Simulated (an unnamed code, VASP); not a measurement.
# MoSeS in two plane-wave programs

One calculation is typed for both programs; each brings its own data sets. How far apart do they land? The cell is taken from a series of runs on this material, whose earlier steps may have relaxed, scaled, displaced or heated it; both programs get it as it stands.

Program: the unnamed code. Level of theory: plane waves, with VASP 6.6.1 beside it; PBEsol. Results are calculated unless marked as measured.

## Step 1: The starting structure

The cell holds 3 atoms: 1 Mo, 1 S and 1 Se. Cell: a = 3.235 Å, b = 3.235 Å, c = 30.400 Å, α = 90.0°, β = 90.0°, γ = 120.0°. Vacuum lies along c.

As a file:

```cif
data_structure
_symmetry_space_group_name_H-M 'P 1'
_symmetry_Int_Tables_number 1
_cell_length_a 3.2351
_cell_length_b 3.2351
_cell_length_c 30.4000
_cell_angle_alpha 90.000
_cell_angle_beta 90.000
_cell_angle_gamma 120.000
_cell_volume 275.54
loop_
_atom_site_label
_atom_site_type_symbol
_atom_site_fract_x
_atom_site_fract_y
_atom_site_fract_z
_atom_site_occupancy
Mo1 Mo 0.33333 0.66667 0.32974 1
S2 S 0.66667 0.33333 0.37953 1
Se3 Se 0.66667 0.33333 0.27429 1
```

## Step 2: VASP: zone-centre phonons, PBEsol, pair 1

Second derivatives magnify differences that forces hide, and they need a tight electronic threshold.

Lines of VASP's logs that name or quote its potential files are left out.

Contents of INCAR:

```
SYSTEM = MoSeS
PREC = Accurate
ENCUT = 500
EDIFF = 1E-08
NELM = 120
ISMEAR = 0
SIGMA = 0.01
LREAL = .FALSE.
ALGO = Normal
GGA = PS
NBANDS = 19
LASPH = .TRUE.
LORBIT = 11
LWAVE = .FALSE.
LCHARG = .FALSE.
ISIF = 2
LDIPOL = .TRUE.
IDIPOL = 3
DIPOL = 0.5 0.5 0.328
LVHAR = .TRUE.
IBRION = 8
GGA_COMPAT = .FALSE.
EFERMI = MIDGAP
NELMDL = -8
KPAR = 2
```

Contents of POSCAR:

```
MoSeS
1.0
    3.2351392700      0.0000000000      0.0000000000
   -1.6175696350      2.8017127926      0.0000000000
    0.0000000000      0.0000000000     30.4000000000
Mo S Se
1 1 1
Direct
    0.3333333333      0.6666666667      0.3297367233
    0.6666666667      0.3333333333      0.3795264015
    0.6666666667      0.3333333333      0.2742895067
```

Contents of KPOINTS:

```
Automatic mesh
0
Gamma
12 12 1
0 0 0
```

PAW data sets: Mo_sv, S and Se (PBE family, release 64).

On the command line:

```console
> mpirun -np 2 vasp_std
```

Numbers of over 12 decimals in the logs are rounded to 6 here.

The log of the run:

```text
[banner, memory and clock lines left out]
running    2 mpi-ranks, on    1 nodes
 distrk:  each k-point on    1 cores,    2 groups
 distr:  one band on    1 cores,    1 groups

 POSCAR found type information on POSCAR MoS Se
 POSCAR found :  3 types and       3 ions
|                                                                             |
|               ----> ADVICE to this user running VASP <----                  |
|                                                                             |
|     You enforced a specific xc type in the INCAR file but a different       |
|     [... a line on the potential file left out ...]
|     I HOPE YOU KNOW WHAT YOU ARE DOING!                                     |
|                                                                             |

 LDA part: xc-table for (Slater+PW92), standard interpolation
 POSCAR, INCAR and KPOINTS ok, starting setup
 FFT: planning ... GRIDC
 FFT: planning ... GRID_SOFT
 FFT: planning ... GRID
 WAVECAR not read
 entering main loop
       N       E                     dE             d eps       ncg     rms          rms(c)
DAV:   1     0.144563100758E+03    0.14456E+03   -0.12507E+04  1026   0.987E+02
DAV:   2    -0.111272768485E+02   -0.15569E+03   -0.15270E+03  1027   0.208E+02
DAV:   3    -0.236376449374E+02   -0.12510E+02   -0.12467E+02  1008   0.549E+01
DAV:   4    -0.237905732039E+02   -0.15293E+00   -0.15233E+00   964   0.670E+00
DAV:   5    -0.237935533788E+02   -0.29802E-02   -0.29795E-02   944   0.911E-01
DAV:   6    -0.237936651323E+02   -0.11175E-03   -0.11175E-03   968   0.164E-01
DAV:   7    -0.237936702225E+02   -0.50901E-05   -0.50899E-05   959   0.317E-02
DAV:   8    -0.237936705089E+02   -0.28644E-06   -0.28641E-06  1011   0.702E-03    0.220E+01
DAV:   9    -0.228518485278E+02    0.94182E+00   -0.93559E+00   777   0.191E+01    0.715E+00
DAV:  10    -0.226958616562E+02    0.15599E+00   -0.52126E+00   810   0.128E+01    0.555E+00
DAV:  11    -0.224800598161E+02    0.21580E+00   -0.12070E+00   786   0.651E+00    0.125E+00
DAV:  12    -0.224766681076E+02    0.33917E-02   -0.49043E-02   863   0.142E+00    0.680E-01
DAV:  13    -0.224740991839E+02    0.25689E-02   -0.11337E-02   856   0.754E-01    0.205E-01
DAV:  14    -0.224738517141E+02    0.24747E-03   -0.18703E-03   902   0.260E-01    0.725E-02
[...]
DAV:  24    -0.224744699359E+02   -0.68296E-05   -0.18492E-07   791   0.988E-04    0.343E-04
DAV:  25    -0.224744743496E+02   -0.44137E-05   -0.13272E-07   759   0.101E-03    0.394E-04
DAV:  26    -0.224744758943E+02   -0.15447E-05   -0.29961E-08   779   0.476E-04    0.182E-04
DAV:  27    -0.224744767909E+02   -0.89653E-06   -0.10652E-08   755   0.274E-04    0.146E-04
DAV:  28    -0.224744770079E+02   -0.21700E-06   -0.58623E-11   649   0.109E-04    0.978E-05
DAV:  29    -0.224744770956E+02   -0.87725E-07    0.51980E-10   570   0.727E-05    0.237E-05
DAV:  30    -0.224744771185E+02   -0.22866E-07    0.76312E-10   526   0.409E-05    0.108E-05
DAV:  31    -0.224744771237E+02   -0.52019E-08    0.85518E-10   505   0.185E-05
   1 F= -.22474477E+02 E0= -.22474477E+02  d E =0.000000E+00
 Linear response reoptimize wavefunctions to high precision
DAV:   1    -0.224744771250E+02   -0.12988E-08    0.87784E-10   560   0.112E-05
DAV:   2    -0.224744771249E+02    0.32742E-10    0.90716E-10   505   0.358E-06
 Linear response DOF=           6
 Linear response progress:
  Degree of freedom:   1/  6
       N       E                     dE             d eps       ncg     rms          rms(c)
RMM:   1    -0.773180632921E+00   -0.77318E+00    0.37654E+00  3039   0.206E+01
RMM:   2    -0.568432663556E+00    0.20475E+00   -0.29121E-01  4227   0.369E+00    0.177E-01
RMM:   3    -0.567659781903E+00    0.77288E-03   -0.79493E-03  5682   0.563E-01    0.959E-02
RMM:   4    -0.566623772859E+00    0.10360E-02   -0.69179E-04  6489   0.177E-01    0.342E-02
RMM:   5    -0.566465250451E+00    0.15852E-03   -0.40358E-05  6731   0.538E-02    0.637E-03
RMM:   6    -0.566540135768E+00   -0.74885E-04   -0.23915E-05  6184   0.187E-02    0.203E-03
[...]
RMM:  10    -0.717157822393E+00   -0.91509E-04   -0.25197E-06  1363   0.648E-03    0.166E-03
RMM:  11    -0.717246815211E+00   -0.88993E-04   -0.42043E-06  1352   0.595E-03    0.125E-03
RMM:  12    -0.717269771067E+00   -0.22956E-04    0.13498E-06  1418   0.266E-03    0.466E-04
RMM:  13    -0.717285199281E+00   -0.15428E-04   -0.95654E-07  1382   0.239E-03    0.259E-04
RMM:  14    -0.717281910773E+00    0.32885E-05    0.12655E-06  1453   0.705E-04    0.202E-04
RMM:  15    -0.717277675889E+00    0.42349E-05    0.31781E-07  1376   0.723E-04    0.134E-04
RMM:  16    -0.717272630518E+00    0.50454E-05    0.43399E-08  1379   0.367E-04    0.592E-05
RMM:  17    -0.717267473747E+00    0.51568E-05   -0.39405E-08  1356   0.262E-04    0.643E-05
RMM:  18    -0.717264028443E+00    0.34453E-05    0.29734E-08  1343   0.139E-04    0.178E-05
RMM:  19    -0.717263240814E+00    0.78763E-06    0.17963E-09  1398   0.751E-05    0.765E-06
RMM:  20    -0.717262738353E+00    0.50246E-06    0.16270E-08  1334   0.674E-05    0.291E-06
RMM:  21    -0.717262725800E+00    0.12554E-07    0.18375E-08  1384   0.462E-05    0.286E-06
RMM:  22    -0.717262826457E+00   -0.10066E-06    0.81604E-10  1356   0.410E-05    0.123E-06
[...]
RMM:   9    -0.930087693861E-01    0.51740E-06   -0.65093E-09  5158   0.111E-04    0.691E-05
RMM:  10    -0.930082536522E-01    0.51573E-06   -0.26462E-08  4908   0.990E-05    0.181E-05
RMM:  11    -0.930084052311E-01   -0.15158E-06   -0.39403E-08  5235   0.503E-05    0.615E-06
RMM:  12    -0.930084499453E-01   -0.44714E-07    0.59249E-09  5458   0.399E-05    0.114E-06
RMM:  13    -0.930084541947E-01   -0.42494E-08   -0.60747E-09  5215   0.344E-05    0.795E-07
 first order change of Fermi-energy   0.14836E-03
 force on displaced ion       2 direction 1 :  -9.622  -0.000   0.000
 Linear response progress:
  Degree of freedom:   4/  6
       N       E                     dE             d eps       ncg     rms          rms(c)
RMM:   1    -0.198457316602E+00   -0.19846E+00   -0.25169E-01  1853   0.219E+00
RMM:   2    -0.150280595137E+00    0.48177E-01   -0.19431E-02  1205   0.746E-01    0.392E-01
RMM:   3    -0.146337104458E+00    0.39435E-02   -0.21229E-02  1265   0.483E-01    0.341E-01
[... 6 lines left out ...]
RMM:  10    -0.145175315170E+00   -0.88435E-04   -0.30532E-06  1218   0.499E-03    0.986E-04
RMM:  11    -0.145188177815E+00   -0.12863E-04   -0.46068E-07  1204   0.161E-03    0.440E-04
RMM:  12    -0.145202171195E+00   -0.13993E-04   -0.59068E-07  1257   0.153E-03    0.281E-04
RMM:  13    -0.145205378794E+00   -0.32076E-05   -0.15684E-07  1304   0.107E-03    0.168E-04
RMM:  14    -0.145207361105E+00   -0.19823E-05   -0.37553E-08  1270   0.557E-04    0.863E-05
[...]
RMM:  19    -0.145202575116E+00    0.37374E-06    0.99249E-08  1325   0.660E-05    0.276E-06
RMM:  20    -0.145202513485E+00    0.61630E-07    0.26056E-08  1270   0.499E-05    0.109E-06
RMM:  21    -0.145202530805E+00   -0.17320E-07    0.16504E-08  1241   0.442E-05    0.796E-07
RMM:  22    -0.145202568656E+00   -0.37850E-07   -0.25039E-08  1236   0.423E-05    0.108E-06
RMM:  23    -0.145202611232E+00   -0.42576E-07   -0.31410E-08  1234   0.412E-05    0.467E-07
RMM:  24    -0.145202649377E+00   -0.38145E-07    0.96742E-09  1222   0.408E-05    0.445E-07
RMM:  25    -0.145202673085E+00   -0.23709E-07   -0.19994E-08  1235   0.407E-05    0.218E-07
RMM:  26    -0.145202681676E+00   -0.85911E-08   -0.48704E-09  1161   0.405E-05    0.168E-07
 first order change of Fermi-energy  -0.34513E+00
 force on displaced ion       2 direction 3 :  -0.000   0.000  -9.864
 Linear response progress:
  Degree of freedom:   5/  6
       N       E                     dE             d eps       ncg     rms          rms(c)
RMM:   1    -0.748073743612E-01   -0.74807E-01   -0.20596E-02  6921   0.126E+00
RMM:   2    -0.684528612490E-01    0.63545E-02   -0.68004E-03  4712   0.372E-01    0.874E-02
RMM:   3    -0.685948525778E-01   -0.14199E-03   -0.54912E-04  4923   0.785E-02    0.522E-02
RMM:   4    -0.687421545149E-01   -0.14730E-03   -0.71623E-05  4906   0.426E-02    0.654E-03
RMM:   5    -0.687205942815E-01    0.21560E-04   -0.64780E-06  5186   0.981E-03    0.218E-03
RMM:   6    -0.687167993696E-01    0.37949E-05   -0.37910E-07  5454   0.290E-03    0.666E-04
RMM:   7    -0.687189267085E-01   -0.21273E-05   -0.55291E-08  5069   0.687E-04    0.118E-04
RMM:   8    -0.687192498852E-01   -0.32318E-06   -0.39884E-09  5483   0.204E-04    0.535E-05
RMM:   9    -0.687192972850E-01   -0.47400E-07   -0.21188E-09  5184   0.761E-05    0.304E-05
RMM:  10    -0.687193511057E-01   -0.53821E-07   -0.36198E-09  5207   0.521E-05    0.545E-06
RMM:  11    -0.687193598542E-01   -0.87485E-08   -0.96581E-10  5544   0.284E-05    0.207E-06
 first order change of Fermi-energy   0.13160E-03
 force on displaced ion       3 direction 1 :  -8.635  -0.000  -0.000
 Linear response progress:
  Degree of freedom:   6/  6
       N       E                     dE             d eps       ncg     rms          rms(c)
RMM:   1    -0.161377865901E+00   -0.16138E+00   -0.10224E-01  1862   0.186E+00
RMM:   2    -0.127621272121E+00    0.33757E-01   -0.19314E-02  1232   0.640E-01    0.323E-01
RMM:   3    -0.123433995951E+00    0.41873E-02   -0.18961E-02  1255   0.412E-01    0.238E-01
RMM:   4    -0.121782123093E+00    0.16519E-02   -0.10772E-03  1124   0.146E-01    0.153E-01
RMM:   5    -0.121937184203E+00   -0.15506E-03   -0.65638E-04  1135   0.124E-01    0.604E-02
RMM:   6    -0.121950179143E+00   -0.12995E-04   -0.12429E-04  1118   0.659E-02    0.254E-02
RMM:   7    -0.122093960297E+00   -0.14378E-03   -0.16112E-05  1211   0.204E-02    0.650E-03
RMM:   8    -0.122158998073E+00   -0.65038E-04   -0.25104E-06  1247   0.765E-03    0.389E-03
RMM:   9    -0.122235721442E+00   -0.76723E-04   -0.28705E-06  1151   0.602E-03    0.204E-03
RMM:  10    -0.122284621402E+00   -0.48900E-04   -0.13296E-06  1203   0.344E-03    0.752E-04
RMM:  11    -0.122317077208E+00   -0.32456E-04   -0.11516E-06  1235   0.241E-03    0.419E-04
RMM:  12    -0.122318915907E+00   -0.18387E-05   -0.21977E-07  1261   0.104E-03    0.279E-04
RMM:  13    -0.122327912069E+00   -0.89962E-05   -0.29083E-07  1286   0.963E-04    0.134E-04
RMM:  14    -0.122328413558E+00   -0.50149E-06   -0.19717E-07  1316   0.668E-04    0.166E-04
[...]
RMM:  19    -0.122323821862E+00    0.30145E-06   -0.14304E-09  1281   0.502E-05    0.637E-06
RMM:  20    -0.122323656857E+00    0.16500E-06    0.56015E-10  1319   0.517E-05    0.295E-06
RMM:  21    -0.122323675913E+00   -0.19056E-07   -0.45287E-08  1224   0.336E-05    0.189E-06
RMM:  22    -0.122323719164E+00   -0.43251E-07   -0.15719E-09  1282   0.344E-05    0.956E-07
RMM:  23    -0.122323768191E+00   -0.49027E-07   -0.10775E-08  1185   0.320E-05    0.791E-07
RMM:  24    -0.122323819595E+00   -0.51404E-07    0.27187E-08  1221   0.316E-05    0.543E-07
RMM:  25    -0.122323854223E+00   -0.34628E-07   -0.46229E-09  1209   0.310E-05    0.156E-07
RMM:  26    -0.122323860048E+00   -0.58247E-08   -0.75210E-09  1059   0.304E-05    0.133E-07
 first order change of Fermi-energy  -0.75858E+00
 force on displaced ion       3 direction 3 :   0.000   0.000  -8.910
 Linear response finished
```

Parts of OUTCAR (step 2):

```text
ion  position               nearest neighbor table
   1  0.333  0.667  0.330-   2 2.40   2 2.40   2 2.40   3 2.52   3 2.52   3 2.52
   2  0.667  0.333  0.380-   1 2.40   1 2.40   1 2.40
   3  0.667  0.333  0.274-   1 2.52   1 2.52   1 2.52

  LATTYP: Found a hexagonal cell.
 ALAT       =     3.2351392700
 C/A-ratio  =     9.3968133866

 Subroutine GETGRP returns: Found  6 space group operations
 (whereof  6 operations were pure point group operations)

The static configuration has the point symmetry C_3v.

 Found     19 irreducible k-points:

   k-points           NKPTS =     19   k-points in BZ     NKDIM =     19   number of bands    NBANDS=     19

   dimension x,y,z NGX =    24 NGY =   24 NGZ =  224
   dimension x,y,z NGXF=    48 NGYF=   48 NGZF=  448

   ENCUT  =  500.0 eV  36.75 Ry    6.06 a.u.   5.90  5.90 55.43*2*pi/ulx,y,z

   NELECT =      26.0000    total number of electrons

 k-points in reciprocal lattice and weights: Automatic mesh
   0.00000000  0.00000000  0.00000000       0.007
   0.08333333 -0.00000000  0.00000000       0.042
   0.16666667  0.00000000  0.00000000       0.042
   0.25000000 -0.00000000  0.00000000       0.042
   0.33333333  0.00000000  0.00000000       0.042
   0.41666667  0.00000000  0.00000000       0.042
   0.50000000 -0.00000000  0.00000000       0.021
   0.08333333  0.08333333  0.00000000       0.042
   0.16666667  0.08333333  0.00000000       0.083
[...]
0.33333333  0.25000000  0.00000000       0.083
   0.33333333  0.33333333  0.00000000       0.014

 dipolmoment           0.000000      0.000000      0.034901 electrons x Angstroem

 average (electrostatic) potential at core
       1 -84.4782       2 -94.4049       3 -61.0982

  Total       -0.8085136     -0.8085136      0.0703098      0.0000000     -0.0000000      0.0000000
  in kB       -4.7011890     -4.7011890      0.4088242      0.0000000     -0.0000000      0.0000000
  external PRESSURE =      -2.9978513 kB  Pullay stress =       0.0000000 kB

  energy-cutoff  :      500.00
  volume of cell :      275.54
      direct lattice vectors                 reciprocal lattice vectors
     3.235139270  0.000000000  0.000000000     0.309105704  0.178462261  0.000000000
    -1.617569635  2.801712793  0.000000000     0.000000000  0.356924522  0.000000000
     0.000000000  0.000000000 30.400000000     0.000000000  0.000000000  0.032894737

 POSITION                                       TOTAL-FORCE (eV/Angst)
 -----------------------------------------------------------------------------------
     -0.00000      1.86781     10.02400         0.000000     -0.000000      0.041674
      1.61757      0.93390     11.53760        -0.000000     -0.000000      0.004758
      1.61757      0.93390      8.33840        -0.000000      0.000000     -0.046431
 -----------------------------------------------------------------------------------
    total drift:                                0.000000     -0.000000     -0.000137

 Eigenvectors and eigenvalues of the dynamical matrix
 ----------------------------------------------------

   1 f  =   14.022571 THz    88.106409 2PiTHz  467.742604 cm-1    57.992666 meV
             X         Y         Z           dx          dy          dz
     -0.000000  1.867809 10.023996    -0.000000   -0.000000   -0.876522
      1.617570  0.933904 11.537603    -0.000000    0.000000    0.470081
      1.617570  0.933904  8.338401     0.000000   -0.000000    0.103602

   2 f  =   10.507903 THz    66.023099 2PiTHz  350.505899 cm-1    43.457173 meV
             X         Y         Z           dx          dy          dz
     -0.000000  1.867809 10.023996     0.623525    0.000051    0.000000
      1.617570  0.933904 11.537603    -0.753898   -0.000061   -0.000000
      1.617570  0.933904  8.338401    -0.207014   -0.000017   -0.000000

   3 f  =   10.507903 THz    66.023099 2PiTHz  350.505899 cm-1    43.457173 meV
             X         Y         Z           dx          dy          dz
     -0.000000  1.867809 10.023996    -0.000051    0.623525   -0.000000
      1.617570  0.933904 11.537603     0.000061   -0.753898    0.000000
      1.617570  0.933904  8.338401     0.000017   -0.207014    0.000000

   4 f  =    9.352098 THz    58.760965 2PiTHz  311.952414 cm-1    38.677153 meV
             X         Y         Z           dx          dy          dz
     -0.000000  1.867809 10.023996    -0.000000   -0.000000    0.284522
      1.617570  0.933904 11.537603    -0.000000    0.000000    0.679555
      1.617570  0.933904  8.338401     0.000000   -0.000000   -0.676204

   5 f  =    6.182051 THz    38.842969 2PiTHz  206.211009 cm-1    25.566895 meV
             X         Y         Z           dx          dy          dz
     -0.000000  1.867809 10.023996     0.384291   -0.000569    0.000000
      1.617570  0.933904 11.537603     0.526143   -0.000779   -0.000000
      1.617570  0.933904  8.338401    -0.758612    0.001123   -0.000000

   6 f  =    6.182051 THz    38.842969 2PiTHz  206.211009 cm-1    25.566895 meV
             X         Y         Z           dx          dy          dz
     -0.000000  1.867809 10.023996     0.000569    0.384291    0.000000
      1.617570  0.933904 11.537603     0.000779    0.526143    0.000000
      1.617570  0.933904  8.338401    -0.001123   -0.758612    0.000000

   7 f/i=    0.001403 THz     0.008813 2PiTHz    0.046785 cm-1     0.005801 meV
             X         Y         Z           dx          dy          dz
     -0.000000  1.867809 10.023996    -0.672133   -0.108510    0.000000
      1.617570  0.933904 11.537603    -0.388431   -0.062709   -0.000000
      1.617570  0.933904  8.338401    -0.609883   -0.098461   -0.000000

   8 f/i=    0.001403 THz     0.008813 2PiTHz    0.046785 cm-1     0.005801 meV
             X         Y         Z           dx          dy          dz
     -0.000000  1.867809 10.023996     0.108510   -0.672133   -0.000000
      1.617570  0.933904 11.537603     0.062709   -0.388431    0.000000
      1.617570  0.933904  8.338401     0.098461   -0.609883    0.000000

   9 f/i=    5.224779 THz    32.828255 2PiTHz  174.279872 cm-1    21.607940 meV
             X         Y         Z           dx          dy          dz
     -0.000000  1.867809 10.023996     0.000000   -0.000000   -0.388274
      1.617570  0.933904 11.537603     0.000000    0.000000   -0.563231
      1.617570  0.933904  8.338401     0.000000   -0.000000   -0.729393

 ELASTIC MODULI CONTR FROM IONIC RELAXATION (kBar)
 Direction    XX          YY          ZZ          XY          YZ          ZX
 --------------------------------------------------------------------------------
 XX         -85.2332    -60.5349   -196.8409      0.0000      1.6582     -0.0000
 YY         -60.5349    -85.2332   -196.8409     -0.0000     -1.6582      0.0000
 ZZ        -196.8409   -196.8409   -544.5233     -0.0000     -0.0000     -0.0000
 XY           0.0000     -0.0000     -0.0000    -12.3492     -0.0000      1.0950
 YZ           1.6582     -1.6582     -0.0000     -0.0000   -272.9051      0.0000
 ZX          -0.0000      0.0000     -0.0000      1.0950      0.0000   -224.4014
 --------------------------------------------------------------------------------

 vacuum level on the upper side and lower side of the slab         2.832         2.135
```

This run has no spin polarisation, so a moment on Mo, if there is one, isn't seen. The gap is read on the k-mesh alone, so it is an upper bound where the band edges lie off the mesh. Energies printed during the response cycles are not total energies of the cell. The PAW data sets were made with PBE, which is usual practice but a small mismatch for other functionals.

## Going back: the dipole correction in a response run

The input of VASP's phonon run in step 2 combines linear response (IBRION = 8) with the dipole correction (LDIPOL). VASP doesn't warn of that, but in this version the combination can spoil the modes that move atoms along the normal. The modes show it: a free slab can be moved in any direction at no cost, so three of them must be zero, yet only two lie within 10 cm⁻¹ of zero.

The rerun leaves the dipole correction out. Changes to INCAR:

```diff
-LDIPOL = .TRUE.
-IDIPOL = 3
-DIPOL = 0.5 0.5 0.328
-LVHAR = .TRUE.
-KPAR = 2
+KPAR = 8
```

KPAR shares the k points among the ranks. The runs of the test:

| run | LDIPOL |
| --- | --- |
| first run | on |
| rerun | off |
| finite displacements | on |

The modes in cm⁻¹, with imaginary ones negative and each column sorted, so that a row need not be the same vibration throughout:

| no. | first run | rerun | finite displacements |
| --- | --- | --- | --- |
| 1 | -174.3 | -0.1 | -0.1 |
| 2 | 0.0 | 0.0 | -0.1 |
| 3 | 0.0 | 0.0 | 0.0 |
| 4 | 206.2 | 206.2 | 206.0 |
| 5 | 206.2 | 206.2 | 206.0 |
| 6 | 312.0 | 291.4 | 291.4 |
| 7 | 350.5 | 350.5 | 350.4 |
| 8 | 350.5 | 350.5 | 350.4 |
| 9 | 467.7 | 437.9 | 437.9 |

Finite displacements (IBRION = 6) are an independent check, and do work with the dipole correction. Row by row, the rerun and that check differ by at most 0.3 cm⁻¹. Differences are taken before rounding. The first run was on 2 MPI ranks of Intel Xeon Platinum 8488C (Sapphire Rapids), shared host. The new runs used another build of VASP 6.6.1, on 8 MPI ranks of AMD EPYC (Zen 3) in a virtual machine, shared host.

Row by row, the first run and the rerun differ most at no. 1 (-174.3 against -0.1 cm⁻¹), no. 6 (312.0 against 291.4 cm⁻¹) and no. 9 (467.7 against 437.9 cm⁻¹). These values supersede the first ones. Other numbers and conclusions above still rest on the first settings, and may be off too.

(Part 1 of 2 ends here.)

[Lines on the potential files, build, host, timing and source positions are cut from VASP's logs without a mark.]

[Logs are printed without paths, hosts, clocks, repeated set-up lines and the standing remarks that a program may print on its own settings, such as how far it seeks lower states.]

[Hosts, paths, dates, database ids (printed as entryN), source tags and the programs' standing remarks are cut or masked in the printed files.]

[VASP runs that did not converge can be left out without a line of their own.]
